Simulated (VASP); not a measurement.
# Si (P6_3/mmc) in VASP: a series of runs

The runs below take Si through single point, relaxation of cell and atoms, with BLYP.

All numbers are computed with VASP 6.6.1; they aren't measurements. Logs are shortened: lines on timing, memory, paths and dates and some standing lists are left out, and cuts for length are marked.

### Step 1. The cell of the first run

The structure is hexagonal, space group P6_3/mmc (No. 194). Conventional cell: a = 2.910 Å, b = 2.910 Å, c = 9.697 Å, α = 90.00°, β = 90.00°, γ = 120.00°. Within 3.8 Å of Si (site symmetry -3m) lie 12 Si at 2.91 to 2.95 Å. Si (site symmetry -6m2) has 12 Si at 2.91 to 2.95 Å within 3.8 Å.

This isn't the form of Si at room conditions, which is diamond.

### Step 2. Single point, BLYP (17.78 Å³/atom)

INCAR reads:

```
AGGAC = 1.0
AGGAX = 1.0
ALDAC = 0.0
ALDAX = 1.0
ALGO = Normal
EDIFF = 1E-6
ENCUT = 520
GGA = B5
ISIF = 2
ISMEAR = -1
LASPH = T
LCHARG = F
LREAL = F
LWAVE = F
NBANDS = 16
NELM = 80
PREC = Accurate
SIGMA = 0.1
```

KPOINTS reads:

```
k-points
0
Gamma
  14 14 4
```

POSCAR reads:

```
Si
1.0
    2.9100837408      0.0000000000      0.0000000000
   -1.4550418704      2.5202064467      0.0000000000
    0.0000000000      0.0000000000      9.6967941859
Si
4
Direct
    0.0000000000      0.0000000000      0.0000000000
    0.0000000000      0.0000000000      0.5000000000
    0.3333333333      0.6666666667      0.2500000000
    0.6666666667      0.3333333333      0.7500000000
```

Potentials or basis: VASP PAW PBE potentials, release 64 (Si).

On the command line:

```bash
> cat potpaw_PBE.64/Si/POTCAR > POTCAR
> mpirun -np 1 vasp_std > vasp.out
```

OUTCAR:

```text
EDIFF = 1E-6
   ENCUT = 520
   GGA = B5
   ISIF = 2
   ISMEAR = -1
   LASPH = T
   LREAL = F
   NELM = 80
   PREC = Accurate

 ion  position               nearest neighbor table
   1  0.000  0.000  0.000-   3 2.95   4 2.95   4 2.95   3 2.95   4 2.95   3 2.95
   2  0.000  0.000  0.500-   3 2.95   4 2.95   4 2.95   3 2.95   4 2.95   3 2.95
   3  0.333  0.667  0.250-   1 2.95   2 2.95   1 2.95   2 2.95   1 2.95   2 2.95
   4  0.667  0.333  0.750-   1 2.95   2 2.95   1 2.95   2 2.95   1 2.95   2 2.95

  LATTYP: Found a hexagonal cell.
 ALAT       =     2.9100837408
 C/A-ratio  =     3.3321357904

  Lattice vectors:

 A1 = (   2.9100837408,   0.0000000000,   0.0000000000)
 A2 = (  -1.4550418704,   2.5202064467,   0.0000000000)
 A3 = (   0.0000000000,   0.0000000000,   9.6967941859)

Analysis of symmetry for initial positions (statically):
=====================================================================
 Subroutine PRICEL returns:
 Original cell was already a primitive cell.

 Routine SETGRP: Setting up the symmetry group for a
 hexagonal supercell.

 Subroutine GETGRP returns: Found 24 space group operations
 (whereof 12 operations were pure point group operations)
 out of a pool of 24 trial point group operations.

The static configuration has the point symmetry D_3d.
 The point group associated with its full space group is D_6h.

Analysis of symmetry for dynamics (positions and initial velocities):
=====================================================================
 Subroutine PRICEL returns:
 Original cell was already a primitive cell.

 Routine SETGRP: Setting up the symmetry group for a
 hexagonal supercell.

 Subroutine GETGRP returns: Found 24 space group operations
 (whereof 12 operations were pure point group operations)
 out of a pool of 24 trial point group operations.

The dynamic configuration has the point symmetry D_3d.
 The point group associated with its full space group is D_6h.

 Subroutine INISYM returns: Found 24 space group operations
 (whereof 12 operations are pure point group operations),
 and found     1 'primitive' translations

----------------------------------------------------------------------------------------

                                     Primitive cell
[... 93 lines left out ...]
   ENCUT  =  520.0 eV  38.22 Ry    6.18 a.u.   5.41  5.41 18.03*2*pi/ulx,y,z
   NELM   =     80;   NELMIN=  2; NELMDL= -5     # of ELM steps
   EDIFF  = 0.1E-05   stopping-criterion for ELM
   LREAL  =      F    real-space projection
   EDIFFG = 0.1E-04   stopping-criterion for IOM
   NSW    =      0    number of steps for IOM
   IBRION =     -1    ionic relax: 0-MD 1-quasi-New 2-CG
   NFREE  =      0    steps in history (QN), initial steepest desc. (CG)
   ISIF   =      2    stress and relaxation
   ISYM   =      2    0-nonsym 1-usesym 2-fastsym
   POTIM  = 0.5000    time-step for ionic-motion
   TEBEG  =    0.0;   TEEND  =   0.0 temperature during run
   PSTRESS=    0.0 pullay stress
   NELECT =      16.0000    total number of electrons
   NUPDOWN=      -1.0000    fix difference up-down
   EMIN   =  10.00;   EMAX   =-10.00  energy-range for DOS
   EFERMI =   0.00;   METHOD = LEGACY
   ISMEAR =    -1;   SIGMA  =   0.10  broadening in eV -4-tet -1-fermi 0-gaus
   EFERMI_NEDOS =   21; number of points for ismear=-14 and -15
   IALGO  =     38    algorithm
   IMIX   =      4    mixing-type and parameters
     AMIX     =   0.40;   BMIX     =  1.00
     AMIX_MAG =   1.60;   BMIX_MAG =  1.00
  volume/ion in A,a.u.               =      17.78       119.98
  Fermi-wavevector in a.u.,A,eV,Ry     =   0.995692  1.881585 13.488843  0.991402
  Thomas-Fermi vector in A             =   2.127729
   LORBIT       =      0    0 simple, 1 ext, 2 COOP (PROOUT), +10 PAW based schemes
   GGA     = B5    functional components
   LHFCALC =     F    Hartree Fock is set to
   AEXX    =    0.0000 exact exchange contribution
   IVDW    =     0    specifies the selected vdW correction
   LEPSILON=     F    determine dielectric tensor
   LRPA    =     F    only Hartree local field effects (RPA)
 non-spin polarized calculation
  energy-cutoff  :      520.00
  volume of cell :       71.12
 maximum number of plane-waves:      1980
 NGX is ok and might be reduce to    24
   NGX = 11   NGY = 11   NGZ = 37

 number of electron      16.0000003 magnetization

 Free energy of the ion-electron system (eV)
  ---------------------------------------------------
  ext. energy  EPLUGINS =         0.00000000
  ---------------------------------------------------
  free energy    TOTEN  =       -15.11094243 eV

  energy without entropy =      -15.03862827  energy(sigma->0) =      -15.07478535

 E-fermi :   8.0734     XC(G=0):  -9.7099

 val. band max:        8.0684705430   @ k =   0.2143   0.2143   0.0000
 cond. band min:       8.0867425750   @ k =   0.1429   0.1429   0.2500
 fundamental gap:      0.0182720320
 Fermi energy:         8.0734172866

 k-point     1 :       0.0000    0.0000    0.0000
  band No.  band energies     occupation
      1      -4.5113      2.00000
      2      -3.0017      2.00000
      3      -3.0012      2.00000
      4       0.6955      2.00000
      5       2.4989      2.00000
      6       8.9067      0.00048
[... 433 lines left out ...]
      3       3.1464      2.00000
      4       3.1721      2.00000
      5       4.1707      2.00000
      6       4.4498      2.00000
[... 8 lines left out ...]
     15      10.7760      0.00000
     16      13.6390      0.00000

 [... further k-points ...]

------------------------ aborting loop because EDIFF is reached ----------------------------------------

  FORCE on cell =-STRESS in cart. coord.  units (eV):
  Direction    XX          YY          ZZ          XY          YZ          ZX
  --------------------------------------------------------------------------------------
  -------------------------------------------------------------------------------------
  Total       -1.6349432     -1.6349432     -0.7656775      0.0000000      0.0000000      0.0000000
  in kB      -36.8335415    -36.8335415    -17.2499042      0.0000000      0.0000000      0.0000000
  external PRESSURE =     -30.3056624 kB  Pullay stress =       0.0000000 kB

 VOLUME and BASIS-vectors are now :
 -----------------------------------------------------------------------------
  energy-cutoff  :      520.00
  volume of cell :       71.12
      direct lattice vectors                 reciprocal lattice vectors
     2.910083741  0.000000000  0.000000000     0.343632723  0.198396445  0.000000000
    -1.455041870  2.520206447  0.000000000     0.000000000  0.396792890  0.000000000
     0.000000000  0.000000000  9.696794186     0.000000000  0.000000000  0.103126867

 POSITION                                       TOTAL-FORCE (eV/Angst)
 -----------------------------------------------------------------------------------
      0.00000      0.00000      0.00000         0.000000      0.000000      0.000000
      0.00000      0.00000      4.84840         0.000000      0.000000      0.000000
     -0.00000      1.68014      2.42420         0.000000     -0.000000      0.000000
      1.45504      0.84007      7.27260        -0.000000      0.000000      0.000000
 -----------------------------------------------------------------------------------
    total drift:                               -0.000000      0.000000     -0.000000

  FREE ENERGIE OF THE ION-ELECTRON SYSTEM (eV)
  ---------------------------------------------------
  free  energy   TOTEN  =       -15.1109424328 eV

  energy  without entropy=      -15.0386282653  energy(sigma->0) =      -15.07478535
```

stdout:

```text
POSCAR found type information on POSCAR Si
 POSCAR found :  1 types and       4 ions
 scaLAPACK will be used
 -----------------------------------------------------------------------------
|                                                                             |
|                                                                             |
|     You enforced a specific xc type in the INCAR file but a different [...] |
|     I HOPE YOU KNOW WHAT YOU ARE DOING!                                     |
|                                                                             |
 -----------------------------------------------------------------------------

 LDA part: xc-table for (Slater(with rela. corr.)+VWN5), standard interpolation
 POSCAR, INCAR and KPOINTS ok, starting setup
 FFT: planning ... GRIDC
 FFT: planning ... GRID_SOFT
 FFT: planning ... GRID
 WAVECAR not read
 entering main loop
```

Wall time 51 s (1 thread of Intel Xeon Platinum 8488C (Sapphire Rapids), shared host); peak memory 0.21 GiB.

What came out:

- Free energy: -15.1109 eV
- Pressure: -3.0 GPa
- Band gap on the k mesh: zero (bands 8 and 9 overlap by 9.28 eV)

Caveat: the cell stands under tension; the PAW data sets were made with another functional, which shifts forces and pressure a little.

### Step 3. Single point, BLYP (18.44 Å³/atom)

This run uses another cell than the first one, of 18.44 Å³/atom.

INCAR reads:

```
SYSTEM = Si
PREC = Accurate
ENCUT = 520
EDIFF = 1E-6
ISMEAR = -1
SIGMA = 0.1
LREAL = .FALSE.
LASPH = .TRUE.
NELM = 100
ALGO = Normal
ISIF = 2
LWAVE = .FALSE.
LCHARG = .FALSE.
GGA = B5
ALDAX = 1.0
AGGAX = 1.0
AGGAC = 1.0
ALDAC = 0.0
NBANDS = 16
```

KPOINTS reads:

```
regular mesh
0
G
  14 14 4
  0 0 0
```

POSCAR reads:

```
Si
1.0
    2.9455760649      0.0000000000      0.0000000000
   -1.4727880324      2.5509437010      0.0000000000
    0.0000000000      0.0000000000      9.8150594292
Si
4
Direct
    0.0000000000      0.0000000000      0.0000000000
    0.0000000000      0.0000000000      0.5000000000
    0.3333333333      0.6666666667      0.2500000000
    0.6666666667      0.3333333333      0.7500000000
```

Potentials or basis: VASP PAW PBE potentials, release 64 (Si).

On the command line:

```bash
> cat potpaw_PBE.64/Si/POTCAR > POTCAR
> mpirun -np 1 vasp_std > vasp.out
```

It took 57 s on 1 thread of Intel Xeon Platinum 8488C (Sapphire Rapids), shared host; peak memory 0.22 GiB.

Results (log left out):

```yaml
Free_energy: -15.0499 eV
Pressure: -4.4 GPa
Band_gap_on_the_k_mesh: zero (bands 8 and 9 overlap by 8.94 eV)
```

Stress tensor (GPa, compression positive):
```
-5.03  0.00  0.00
 0.00 -5.03  0.00
 0.00  0.00 -3.02
```

Levels at points of the mesh, in eV from the Fermi level:
```
           k point  band 6  band 7  band 8  band 9  band 10  band 11
(0.00, 0.00, 0.00)    0.81    0.81    6.56    6.56     7.15     7.15
(0.50, 0.00, 0.00)   -4.73   -1.98   -1.74   -0.58     0.23     2.72
(0.00, 0.00, 0.50)   -2.94    4.98    4.98    6.76     6.76     6.76
(0.50, 0.00, 0.50)   -3.76   -3.34   -3.34    1.54     1.54     2.78
```

Caveat: the cell stands under tension; the PAW data sets were made with another functional, which shifts forces and pressure a little.

### Step 4. Single point, BLYP

This run uses another cell than the first one, of 16.46 Å³/atom.

INCAR reads:

```
AGGAC = 1.0
AGGAX = 1.0
ALDAC = 0.0
ALDAX = 1.0
ALGO = Normal
EDIFF = 1E-6
ENCUT = 520
GGA = B5
ISIF = 2
ISMEAR = -1
LASPH = True
LCHARG = True
LELF = True
LREAL = False
LVHAR = True
LWAVE = False
NBANDS = 16
NELM = 100
PREC = Accurate
SIGMA = 0.1
```

KPOINTS reads:

```
k-points
0
Gamma
  17 17 5
```

POSCAR reads:

```
Si
1.0
    2.8363788260      0.0000000000      0.0000000000
   -1.4181894130      2.4563761180      0.0000000000
    0.0000000000      0.0000000000      9.4511994012
Si
4
Direct
    0.0000000000      0.0000000000      0.0000000000
    0.0000000000      0.0000000000      0.5000000000
    0.3333333333      0.6666666667      0.2500000000
    0.6666666667      0.3333333333      0.7500000000
```

On the command line:

```bash
> cat potpaw_PBE.64/Si/POTCAR > POTCAR
> mpirun -np 1 vasp_std > vasp.out
```

Run time: 67 s. Hardware: 1 thread of Intel Xeon Platinum 8488C (Sapphire Rapids), shared host; peak memory 0.22 GiB.

The run converged. Its results:

| Quantity | Value |
| --- | --- |
| Free energy | -15.1693 eV |
| Pressure | 0.4 GPa |
| Band gap on the k mesh | zero (bands 8 and 9 overlap by 10.16 eV) |

Stress tensor (GPa, compression positive):
```
-0.16  0.00  0.00
 0.00 -0.16  0.00
 0.00  0.00  1.44
```

Levels at points of the mesh, in eV from the Fermi level:
```tsv
k point	band 5	band 6	band 7	band 8	band 9	band 10	band 11	band 12
(0.00, 0.00, 0.00)	-6.03	0.90	0.90	7.41	7.41	8.01	8.01	8.40
```

Caveat: the PAW data sets were made with another functional, which shifts forces and pressure a little.

### Step 5. Relaxation of cell and atoms, BLYP

This run uses another cell than the first one, of 15.02 Å³/atom.

INCAR reads:

```
SYSTEM = Si
PREC = Accurate
ENCUT = 600
EDIFF = 1E-7
ISMEAR = -1
SIGMA = 0.1
LREAL = .FALSE.
LASPH = .TRUE.
NELM = 60
ALGO = Normal
ISIF = 3
LWAVE = .FALSE.
LCHARG = .FALSE.
GGA = B5
ALDAX = 1.0
AGGAX = 1.0
AGGAC = 1.0
ALDAC = 0.0
IBRION = 2
NSW = 80
EDIFFG = -0.01
```

KPOINTS reads:

```
regular mesh
0
G
  13 13 4
  0 0 0
```

POSCAR reads:

```
Si
1.0
    2.7691764586      0.0000000000      0.0000000000
   -1.3845882293      2.3981771607      0.0000000000
    0.0000000000      0.0000000000      9.0441303138
Si
4
Direct
    0.0000000000      0.0000000000      0.0000000000
    0.0000000000      0.0000000000      0.5000000000
    0.3333333333      0.6666666667      0.2500000000
    0.6666666667      0.3333333333      0.7500000000
```

Potentials or basis: VASP PAW PBE potentials, release 64 (Si).

On the command line:

```bash
> cat potpaw_PBE.64/Si/POTCAR > POTCAR
> mpirun -np 1 vasp_std > vasp.out
```

OUTCAR:

```text
SYSTEM = Si
   PREC = Accurate
   ENCUT = 600
   EDIFF = 1E-7
   ISMEAR = -1
   LREAL = .FALSE.
   LASPH = .TRUE.
   NELM = 60
   ISIF = 3
   GGA = B5
   IBRION = 2
   NSW = 80
   EDIFFG = -0.01

 ion  position               nearest neighbor table
   1  0.000  0.000  0.000-   3 2.77   4 2.77   3 2.77   4 2.77   4 2.77   3 2.77
   2  0.000  0.000  0.500-   3 2.77   4 2.77   3 2.77   4 2.77   4 2.77   3 2.77
   3  0.333  0.667  0.250-   1 2.77   2 2.77   1 2.77   2 2.77   1 2.77   2 2.77
   4  0.667  0.333  0.750-   1 2.77   2 2.77   1 2.77   2 2.77   1 2.77   2 2.77

  LATTYP: Found a hexagonal cell.
 ALAT       =     2.7691764586
 C/A-ratio  =     3.2660000000

  Lattice vectors:

 A1 = (   2.7691764586,   0.0000000000,   0.0000000000)
 A2 = (  -1.3845882293,   2.3981771607,   0.0000000000)
 A3 = (   0.0000000000,   0.0000000000,   9.0441303138)

[... 172 lines left out ...]

 number of electron      16.0000001 magnetization

 Free energy of the ion-electron system (eV)
  ---------------------------------------------------
  ext. energy  EPLUGINS =         0.00000000
  ---------------------------------------------------
  free energy    TOTEN  =       -15.04571991 eV

  energy without entropy =      -14.99145296  energy(sigma->0) =      -15.01858644

 E-fermi :  10.1158     XC(G=0): -10.3939

 val. band max:       10.0217416555   @ k =   0.1538   0.0769   0.2500
 cond. band min:      10.1633227861   @ k =   0.2308   0.0769   0.2500
 fundamental gap:      0.1415811306
 Fermi energy:        10.1158270463
[... 994 lines left out ...]
--------------------------------------- Ionic step        8  -------------------------------------------

 number of electron      15.9999999 magnetization

 Free energy of the ion-electron system (eV)
  ---------------------------------------------------
  ext. energy  EPLUGINS =         0.00000000
  ---------------------------------------------------
  free energy    TOTEN  =       -15.16216493 eV

  energy without entropy =      -15.10121927  energy(sigma->0) =      -15.13169210

 E-fermi :   8.9000     XC(G=0):  -9.9915

 val. band max:        8.8964294856   @ k =   0.3077   0.1538   0.5000
 cond. band min:       8.9154603303   @ k =   0.3077   0.3077   0.2500
 fundamental gap:      0.0190308447
 Fermi energy:         8.9000392359
[... 391 lines left out ...]
  FREE ENERGIE OF THE ION-ELECTRON SYSTEM (eV)
  ---------------------------------------------------
  free  energy   TOTEN  =       -15.1621649279 eV

  energy  without entropy=      -15.1012192658  energy(sigma->0) =      -15.13169210

 reached required accuracy - stopping structural energy minimisation
```

OSZICAR:

```text
N       E                     dE             d eps       ncg     rms          rms(c)
DAV:   1     0.345352027028E+02    0.34535E+02   -0.69079E+03  1512   0.124E+03
DAV:   2    -0.122203139421E+02   -0.46756E+02   -0.44225E+02  1936   0.149E+02
DAV:   3    -0.149935967132E+02   -0.27733E+01   -0.25980E+01  2152   0.296E+01
[... 60 lines left out ...]
DAV:   2    -0.151621825937E+02    0.26180E-04   -0.40685E-05  1876   0.454E-02    0.221E-02
DAV:   3    -0.151621657267E+02    0.16867E-04   -0.15850E-05  1620   0.235E-02    0.380E-03
DAV:   4    -0.151621653179E+02    0.40882E-06   -0.24709E-07  1656   0.389E-03    0.263E-03
DAV:   5    -0.151621648897E+02    0.42815E-06   -0.35423E-08   860   0.168E-03    0.272E-04
DAV:   6    -0.151621649279E+02   -0.38150E-07   -0.42690E-09   848   0.554E-04
   8 F= -.15162165E+02 E0= -.15131692E+02  d E =-.392092E-04
```

Wall time 3.6 min (1 thread of Intel Xeon Platinum 8488C (Sapphire Rapids), shared host); peak memory 0.21 GiB.

Results:

| Item | Value |
| --- | --- |
| Free energy | -15.1622 eV |
| Relaxed volume | 16.57 Å³/atom |
| Relaxed cell | a = 2.842 Å, b = 2.842 Å, c = 9.475 Å, α = 90.00°, β = 90.00°, γ = 120.00° |
| Space group after relaxing (to 0.1 Å) | P6_3/mmc (No. 194) |
| Energy gained by relaxing | 29.1 meV/atom |
| Ionic steps | 8 |
| Pressure after relaxing | 0.0 GPa |

Step by step:
```
step  energy change (eV)  largest force (eV/Å)  pressure (GPa)  volume (Å³)
   1              0.0000                0.0000            6.41        60.06
   2             -0.1132                0.0000            0.65        65.44
   3             -0.1150                0.0000           -0.07        66.33
   4             -0.1150                0.0000            0.03        66.20
   5             -0.1156                0.0000            0.04        66.18
   6             -0.1164                0.0000            0.09        66.14
   7             -0.1164                0.0000            0.10        66.14
   8             -0.1164                0.0000           -0.02        66.29
```

Final structure:
```
CELL_PARAMETERS angstrom
2.84229 0.00000 0.00000
-1.42115 2.46150 0.00000
0.00000 0.00000 9.47484
ATOMIC_POSITIONS crystal
Si 0.00000 0.00000 0.00000
Si 0.00000 0.00000 0.50000
Si 0.33333 0.66667 0.25000
Si 0.66667 0.33333 0.75000
```

Caveat: the highest band isn't always empty, so the run may have too few bands; the PAW data sets were made with another functional, which shifts forces and pressure a little.

### Step 6. Overview

| task | cell | k mesh | cutoff (eV) | gap on the mesh (eV) | pressure (GPa) |
| --- | --- | --- | --- | --- | --- |
| single point | a = 2.910, b = 2.910, c = 9.697 Å, angles 90.0, 90.0, 120.0°, 4 atoms | 14 × 14 × 4 | 520 | none | -3.0 |
| single point | a = 2.946, b = 2.946, c = 9.815 Å, angles 90.0, 90.0, 120.0°, 4 atoms | 14 × 14 × 4 | 520 | none | -4.4 |
| single point | a = 2.836, b = 2.836, c = 9.451 Å, angles 90.0, 90.0, 120.0°, 4 atoms | 17 × 17 × 5 | 520 | none | 0.4 |
| relaxation of cell and atoms | relaxed from a = 2.769, b = 2.769, c = 9.044 Å, angles 90.0, 90.0, 120.0°, 4 atoms | 13 × 13 × 4 | 600 | - | 0.0 |

Alike in all rows: level BLYP; potentials or basis VASP PAW PBE potentials, release 64 (Si); no spin polarisation; smearing fermi-dirac 0.1 eV.

Caveats: the PAW data sets were made with another functional, which shifts forces and pressure a little; the cell stands under tension (at least some runs); the highest band isn't always empty, so the run may have too few bands (at least some runs).

Absolute energies hang on the potentials; compare differences alone.

The «fundamental gap» in VASP's log is the distance between the sampled levels on either side of the Fermi energy, which even a metal has on a finite mesh.

Refining the calculation:

The output of one of the VASP runs behind these results (Si, BLYP, 13×13×4 mesh) holds a warning:

```
Your highest band is occupied at some k-points! Unless you are
performing a calculation for an insulator or semiconductor, without
unoccupied bands, you have included TOO FEW BANDS!! Please increase
the parameter NBANDS in file INCAR to ensure that the highest band
is unoccupied at all k-points. It is always recommended to include
a few unoccupied bands to accelerate the convergence of
molecular-dynamics runs (even for insulators or semiconductors),
since the presence of unoccupied bands improves wavefunction
prediction and helps to suppress 'band-crossings'.
```

With 12 bands the highest one wasn't always empty. A run without an empty band can't tell whether further states should be occupied, and if they should, its results are off.

So the calculation was run again with this line in the INCAR, and nothing else changed:

```
NBANDS = 18
```

The warning no longer appears.

|  | first run | second run |
| --- | --- | --- |
| energy per atom, σ → 0 (eV) | -3.7829 | -3.7829 |
| relaxed volume per atom (Å³) | 16.57 | 16.57 |
| relaxed length of the first cell vector (Å) | 2.842 | 2.842 |
| relaxed length of the third cell vector (Å) | 9.475 | 9.475 |

Here the values hardly move, which could only be known by checking.

Both runs used VASP 6.6.1, the later one in a build with local bug fixes. The second took 195 s on one core of an Intel Xeon 6975P-C, on a shared host.
